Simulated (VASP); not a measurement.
Some values are withheld and marked by numbers in brackets.

### The (1 1 0) face of LiPd in VASP

The cell holds 12 atoms: 6 Li and 6 Pd. Cell: a = 2.986 Å, b = 4.223 Å, c = 25.557 Å, α = 90.0°, β = 90.0°, γ = 90.0°. It derives from LiPd. the (1 1 0) slab of LiPd, cut from the database cell; then relaxed. Vacuum lies along c.

| Quantity | Value |
| --- | --- |
| method | PBEsol; plane waves and PAW (Li, Pd) (and 1 further level or step) |
| program | VASP 6.6.1 |
| settings of one run | PAW datasets (Li, Pd), PAW release PBE 64, 7×5×1 k-mesh, ENCUT 300 eV, ISMEAR 1, SIGMA 0.1 eV |
| notes | Values taken over the cell’s volume include its vacuum. The cell in the plane was kept as given and was not relaxed here. |
| work function of the clean slab | [1] |
| polarisability per area of the slab or monolayer | 1.10 Å |

**Question.** What are the withheld values?

[1] work function of the clean slab (LiPd): 3.87 eV. The work function is 3.87 eV at the upper face and 4.26 eV at the lower, which was held as cut.

Measured cost of this study's runs, whether or not they are used above (VASP, PBEsol, LiPd, 12 atoms, k-mesh 7×5×1, cutoff 300 eV), all on 2 MPI ranks of Intel Xeon 6975P-C (Granite Rapids), shared host:

| run | runs | wall time |
| --- | --- | --- |
| relaxation of atoms | 1 | 2.2 min |
| SCF, bands and DOS | 1 | 1.8 min |
| SCF or partial density | 4 | 1.8 to 40 s each |

[Hosts, paths, dates, database ids (printed as entryN), source tags and the programs' standing remarks are cut or masked in the printed files.]

[Runs that stopped without an error message from VASP are left out.]

[In band tables of VASP the shares of atoms and orbitals are scaled to a sum of 1 inside the atoms' spheres.]
